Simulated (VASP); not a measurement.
# GW-BSE spectrum of NaCl, part 3 of 3

Wanted: the lowest vertical excitons of NaCl and its absorption. The cell is of the rock-salt type, one of the forms listed for this formula, which need not be the common one. The start is a cell from a database of measured crystal structures.

VASP 6.6.1, plane waves and PAW; the level of theory is named at each step.

So far, quasiparticle gap on the mesh (eV): step 4 (G0W0) 7.90.

The database entry behind the starting cell differs from later determinations by our own check (an axis about 0.4 % short against later determinations), so it need not match the best structure at ambient conditions.

### 6. Without the electron-hole attraction

This step: BSE on G0W0 on PBE, without the electron-hole attraction; plane waves and PAW (Na_sv_GW, Cl_GW) (VASP 6.6.1).

LADDER = .FALSE. removes the attraction and keeps the local fields, which shows what the attraction does.

INCAR

```
SYSTEM = NaCl
PREC = Accurate
ENCUT = 400
ISMEAR = 0
SIGMA = 0.01
LREAL = .FALSE.
GGA = PE
NBANDS = 104
ALGO = BSE
NBANDSO = 4
NBANDSV = 4
OMEGAMAX = 25
NEDOS = 1000
CSHIFT = 0.1
PRECFOCK = Fast
LWAVE = .FALSE.
LCHARG = .FALSE.
ENCUTGW = 100
ANTIRES = 0
LADDER = .FALSE.
```

POSCAR

```
NaCl
1.0
    0.0000000000      2.8100000000      2.8100000000
    2.8100000000      0.0000000000      2.8100000000
    2.8100000000      2.8100000000      0.0000000000
Na Cl
1 1
Direct
    0.0000000000      0.0000000000      0.0000000000
    0.5000000000      0.5000000000      0.5000000000
```

KPOINTS

```
Automatic mesh
0
Gamma
6 6 6
0 0 0
```

The projector-augmented-wave data sets are Na_sv_GW and Cl_GW (PBE family, release 64).

The run is started by

```sh
$ mpirun -np 8 vasp_std
```

Output:

```text
[banner, memory and clock lines left out]
 LDA part: xc-table for (Slater+PW92), standard interpolation
 found WAVECAR, reading the header
 POSCAR, INCAR and KPOINTS ok, starting setup
 FFT: planning ... GRIDC
 FFT: planning ... GRID_SOFT
 FFT: planning ... GRID
 reading WAVECAR
 the WAVECAR file was read successfully
 initial charge from wavefunction
 available memory per node:     60.66 GB, setting MAXMEM to     62114

 Doing            0  frequencies on each core in blocks of            0
 parallelization over k-points
 Using distributed matrix
 Using distributed eigensolver
 allocating two-electron 4 orbital integral table    4    4    4    4
 BSE setting up matrix
 available memory per node:     60.55 GB, setting MAXMEM to     62000
 Calculate matrix elements of the BSE Hamiltonian:
 Workload is divided into blocks of two-electron 4 orbital integrals computed in
  parallel.
 Each block/integral has dimensions  of (   4,   4,   4,   4) orbitals
 Total number of blocks/integrals:                23436
 Number of spins:                                     1
 Number of kpoints:                                 216
 Spin channel:                                        1
  Number of blocks of unoccupied bands:               1
  Number of blocks of occupied bands:                 1
 Number of rows/columns of blocks:                  216

                                                        Time (sec)
               Integrals                 Ranks       Real         CPU
  [         1 -       1728/     23436]     8         1.55        0.00
  [      1729 -       3456/     23436]     8         3.16        0.00
  [      3457 -       5184/     23436]     8         4.50        0.00
  [      5185 -       6912/     23436]     8         5.98        0.00
  [      6913 -       8640/     23436]     8         7.50        0.00
  [      8641 -      10368/     23436]     8         9.14        0.00
  [     10369 -      12096/     23436]     8        10.82        0.00
  [     12097 -      13824/     23436]     8        12.46        0.00
  [     13825 -      15552/     23436]     8        14.10        0.00
  [     15553 -      17280/     23436]     8        15.70        0.00
  [     17281 -      19008/     23436]     8        17.34        0.00
  [     19009 -      20736/     23436]     8        18.90        0.00
  [     20737 -      22464/     23436]     8        20.48        0.00
  [     22465 -      23328/     23436]     8        21.23        0.00
  [     23329 -      23436/     23436]     8        21.40        0.00

[... 7 parts as in an earlier step ...]
```

Run time: 34 s. Hardware: 8 MPI ranks of Intel Xeon Platinum 8259CL at 2.50GHz (Skylake/Cascade Lake), shared host; peak memory 2.2 GiB; 4.1 min of CPU time.

Parts of OUTCAR (step 6):

```text
   NELECT =      16.0000    total number of electrons

 E-fermi :   1.2815

[... 8 parts as in an earlier step ...]

[... 2 further parts left out ...]
```

This step gave:

```
lowest excitation : 7.898 eV
```

The imaginary dielectric function, xx has structure finer than the step of the table below, so its rows give means over 0.5 eV, whole bins alone (the curve runs from 0 to 25 eV). Peaks (eV: height): 10.71: 2.99, 11.14: 3.68, 12.46: 2.88, 14.76: 3.52, 15.84: 6.19, 17.67: 11.8.

From 4 filled and 4 empty bands alone, without any pair above OMEGAMAX = 25 eV, so strength is missing wherever others contribute; lines are broadened by CSHIFT, which also makes the tail under the first line. The imaginary dielectric function, xx by photon energy; means over each step:

```
photon energy (eV)  imaginary dielectric function, xx
               0.5                             6.2e-4
               1.0                            0.00126
               1.5                            0.00194
               2.0                            0.00262
               2.5                            0.00341
               3.0                            0.00428
               3.5                            0.00529
               4.0                            0.00645
               4.5                            0.00787
               5.0                            0.00962
               5.5                             0.0119
               6.0                             0.0151
               6.5                             0.0201
               7.0                             0.0295
               7.5                             0.0742
               8.0                              0.257
               8.5                              0.248
               9.0                              0.984
               9.5                              0.687
              10.0                               1.33
              10.5                               1.87
              11.0                               2.38
              11.5                               2.74
              12.0                               2.18
              12.5                               2.33
              13.0                               1.81
              13.5                               1.26
              14.0                               1.70
              14.5                               2.03
              15.0                               2.15
              15.5                               2.13
              16.0                               3.66
              16.5                               2.82
              17.0                               2.03
              17.5                               4.93
              18.0                               2.20
              18.5                              0.390
              19.0                              0.116
              19.5                             0.0660
              20.0                             0.0445
              20.5                             0.0337
              21.0                             0.0376
              21.5                             0.0281
              22.0                             0.0367
              22.5                             0.0482
              23.0                             0.0273
              23.5                             0.0479
              24.0                             0.0332
              24.5                             0.0346
```

The lowest excitation lies at 7.898 eV, +994 meV against the Tamm-Dancoff singlet. No second mesh in this session tests these energies, peaks and heights.

### 7. Independent quasiparticles

This step: BSE on G0W0 on PBE, independent quasiparticles; plane waves and PAW (Na_sv_GW, Cl_GW) (VASP 6.6.1).

With LADDER and LHARTREE off the pairs don't interact at all, so the lowest line must equal the direct gap.

INCAR: that of step 6 with these lines changed.

```diff
@@ -20 +20,2 @@
 LADDER = .FALSE.
+LHARTREE = .FALSE.
```

POSCAR is that of step 6.

KPOINTS is that of step 6.

The run is started by

```sh
$ mpirun -np 8 vasp_std
```

Output:

```text
[banner, memory and clock lines left out]
 LDA part: xc-table for (Slater+PW92), standard interpolation
 found WAVECAR, reading the header
 POSCAR, INCAR and KPOINTS ok, starting setup
 FFT: planning ... GRIDC
 FFT: planning ... GRID_SOFT
 FFT: planning ... GRID
 reading WAVECAR
 the WAVECAR file was read successfully
 initial charge from wavefunction
 available memory per node:     61.50 GB, setting MAXMEM to     62980

 Doing            0  frequencies on each core in blocks of            0
 parallelization over k-points
 Using distributed matrix
 Using distributed eigensolver
 allocating two-electron 4 orbital integral table    4    4    4    4
 BSE setting up matrix
 available memory per node:     61.52 GB, setting MAXMEM to     62996
 Calculate matrix elements of the BSE Hamiltonian:
 Workload is divided into blocks of two-electron 4 orbital integrals computed in
  parallel.
 Each block/integral has dimensions  of (   4,   4,   4,   4) orbitals
 Total number of blocks/integrals:                23436
 Number of spins:                                     1
 Number of kpoints:                                 216
 Spin channel:                                        1
  Number of blocks of unoccupied bands:               1
  Number of blocks of occupied bands:                 1
 Number of rows/columns of blocks:                  216

                                                        Time (sec)
               Integrals                 Ranks       Real         CPU
  [         1 -       1728/     23436]     8         0.35        0.00
  [      1729 -       3456/     23436]     8         0.59        0.00
  [      3457 -       5184/     23436]     8         0.77        0.00
  [      5185 -       6912/     23436]     8         0.99        0.00
  [      6913 -       8640/     23436]     8         1.22        0.00
  [      8641 -      10368/     23436]     8         1.44        0.00
  [     10369 -      12096/     23436]     8         1.66        0.00
  [     12097 -      13824/     23436]     8         1.89        0.00
  [     13825 -      15552/     23436]     8         2.13        0.00
  [     15553 -      17280/     23436]     8         2.37        0.00
  [     17281 -      19008/     23436]     8         2.60        0.00
  [     19009 -      20736/     23436]     8         2.85        0.00
  [     20737 -      22464/     23436]     8         3.08        0.00
  [     22465 -      23328/     23436]     8         3.18        0.00
  [     23329 -      23436/     23436]     8         3.20        0.00

[... 7 parts as in an earlier step ...]
```

Run time: 17 s. Hardware: 8 MPI ranks; peak memory 2.1 GiB; 2 min of CPU time.

From OUTCAR (step 7):

```text
   NELECT =      16.0000    total number of electrons

 E-fermi :   1.2815

[... 8 parts as in an earlier step ...]

[... 2 further parts left out ...]
```

This step gave:

```
lowest excitation : 7.895 eV
```

The imaginary dielectric function, xx has structure finer than the step of the table below, so its rows give means over 1 eV, whole bins alone (the curve runs from 0 to 25 eV). Peaks (eV: height): 10.6: 3.28, 11.1: 4.67, 12.0: 3.89, 12.5: 5.71, 14.1: 4.55, 14.6: 4.35, 15.5: 3.82.

From 4 filled and 4 empty bands alone, without any pair above OMEGAMAX = 25 eV, so strength is missing wherever others contribute; lines are broadened by CSHIFT, which also makes the tail under the first line. The imaginary dielectric function, xx by photon energy; means over each step:

photon energy (eV), imaginary dielectric function, xx and a bar:
```
        1       0.00 
        2       0.00 
        3       0.01 
        4       0.01 
        5       0.01 
        6       0.02 
        7       0.04 
        8       0.20 ##
        9       0.89 #######
       10       1.41 ###########
       11       3.00 #######################
       12       3.45 ##########################
       13       3.47 ###########################
       14       3.93 ##############################
       15       2.87 ######################
       16       1.31 ##########
       17       0.64 #####
       18       0.10 #
       19       0.03 
       20       0.02 
       21       0.01 
       22       0.01 
       23       0.01 
       24       0.01
```

The lowest excitation lies at 7.895 eV, +992 meV against the Tamm-Dancoff singlet. No second mesh in this session tests these energies, peaks and heights.

### 8. Summary

This step: BSE on G0W0 on PBE; plane waves and PAW (VASP 6.6.1).

No new run; the numbers come from the runs before.

Cost is wall time times ranks on a shared host, for this step alone, without the steps before it. Excitations by level:

| level | first excitation (eV) | cost (core minutes) |
| --- | --- | --- |
| BSE, Tamm-Dancoff | 6.904 | 7.07 |
| without the electron-hole attraction | 7.898 | 4.53 |
| independent quasiparticles | 7.895 | 2.24 |

### 9. Summary of results

```json
{
 "BSE, Tamm-Dancoff": "lowest vertical excitation 6.904 eV; direct gap 7.895 eV",
 "without the electron-hole attraction": "lowest vertical excitation 7.898 eV; direct gap 7.895 eV",
 "independent quasiparticles": "lowest vertical excitation 7.895 eV; direct gap 7.895 eV"
}
```

In words: The Bethe-Salpeter equation puts the lowest vertical singlet excitation at 6.904 eV, 0.99 eV below the direct gap of 7.895 eV; the states within 10 meV of it carry 72 % of the strength of the strongest such group among the lowest 40 states. The attraction moves the centre of weight of eps2 xx over the computed range by -3.62 eV against the run without the attraction. The spectra were run on one mesh, so the distance from the gap isn't shown to be converged; coarse meshes tend to overstate it. Bands, response cutoff and mesh of the GW step weren't tested in this session. Only the bands set by NBANDSO and NBANDSV form pairs, and any pair above OMEGAMAX = 25 eV is dropped, so the spectrum is that of this window; the window can cut degenerate bands. Not tabulated here, as repeats of values shown or as unfit to read for their mesh, reference level or band range: eps2 curves (empty bands); eps1 curves and static values (BSE, empty bands, independent quasiparticles, without the electron-hole attraction); line lists of runs without attraction (independent quasiparticles, without the electron-hole attraction).

### Rerun on a finer frequency grid

The run discussed here is shown in an earlier part, not in this one.

VASP gave no warning about it, but the frequency grid of the G0W0 run is coarse. The input set NOMEGA = 48 and nothing else about the grid, which reaches 189 eV with a spacing of 1.51 eV near 10 eV. Unless CSHIFT is set, fewer frequencies also mean a wider broadening of the response, and a wide broadening shifts the quasiparticle levels.

The rerun takes more frequencies, sets the end of the grid's dense part (OMEGAMAX), and fixes CSHIFT so that grid and broadening can be tested one at a time. After a fresh ground state and empty bands, the GW step runs with these changes:

```diff
-NOMEGA = 48
+NOMEGA = 384
+MAXMEM = 1400
+OMEGAMAX = 30
+CSHIFT = 0.2
```

MAXMEM only caps each rank's memory. Started by `mpirun -np 8 vasp_std`, it gives these band edges in OUTCAR:

```text
 k-point   1 :       0.0000    0.0000    0.0000
  band No.  KS-energies  QP-energies   sigma(KS)   V_xc(KS)     V^pw_x(r,r')   Z            occupation Imag(sigma)
    ...
      8      -0.8754      -2.6539     -16.7629     -14.5356     -18.8681       0.7985       2.0000       0.0265
      9       4.2803       5.1954      -7.0999      -8.1647      -4.1182       0.8595       0.0000      -0.0298
```

One finer run alone wouldn't show convergence, so it is part of a series:

| run | NOMEGA | OMEGAMAX (eV) | CSHIFT (eV) | spacing near 10 eV (eV) | gap (eV) | wall time |
| --- | --- | --- | --- | --- | --- | --- |
| first run | 48 | default | default | 1.51 | 7.895 | 2.7 min |
| the same again | 48 | default | default | 1.51 | 7.895 | 1.9 min |
| test | 192 | 30 | 0.4 | 0.30 | 7.853 | 2.1 min |
| test | 192 | 30 | 0.2 | 0.30 | 7.857 | 2.1 min |
| rerun | 384 | 30 | 0.2 | 0.15 | 7.849 | 2.2 min |

Doubling the grid from 192 to 384 points moves the gap by 7 meV. Halving the broadening from 0.4 to 0.2 eV moves it by 4 meV. That leaves about 0.02 eV of doubt from the frequency integration. Differences are taken before rounding. The first run was on 8 MPI ranks of Intel Xeon Platinum 8259CL at 2.50GHz (Skylake/Cascade Lake), shared host. The new runs used another build of VASP 6.6.1, on 8 MPI ranks of AMD EPYC (Zen 3) in a virtual machine, shared host.

The Bethe-Salpeter steps read the quasiparticle levels and the screening, so they were run again on the new ones:

| step | lowest excitation, first (eV) | rerun (eV) | below the direct gap, first (eV) | below it, rerun (eV) | wall time |
| --- | --- | --- | --- | --- | --- |
| BSE, Tamm-Dancoff | 6.904 | 6.861 | 0.991 | 0.989 | 53 s → 42 s |
| without the electron-hole attraction | 7.898 | 7.852 | -0.003 | -0.003 | 34 s → 32 s |
| independent quasiparticles | 7.895 | 7.849 | 0.000 | 0.000 | 17 s → 14 s |

The quasiparticle gap on this mesh is 7.85 eV, not 7.90 eV: the first grid put it 0.05 eV too high. Anything else that rests on VASP's first quasiparticle levels still carries the first grid's error. Convergence in the bands, the response cutoff and the k mesh is a separate matter, which this test doesn't settle.

[Lines on the potential files, build, host, timing and source positions are cut from VASP's logs without a mark.]

[Logs are printed without paths, hosts, clocks, repeated set-up lines and the standing remarks that a program may print on its own settings, such as how far it seeks lower states.]

[Hosts, paths, dates, database ids (printed as entryN), source tags and the programs' standing remarks are cut or masked in the printed files.]

[Pressures printed for these runs are not shown converged in the cutoff: they can be off by several GPa and have the wrong sign.]

[In band tables of VASP the shares of atoms and orbitals are scaled to a sum of 1 inside the atoms' spheres.]
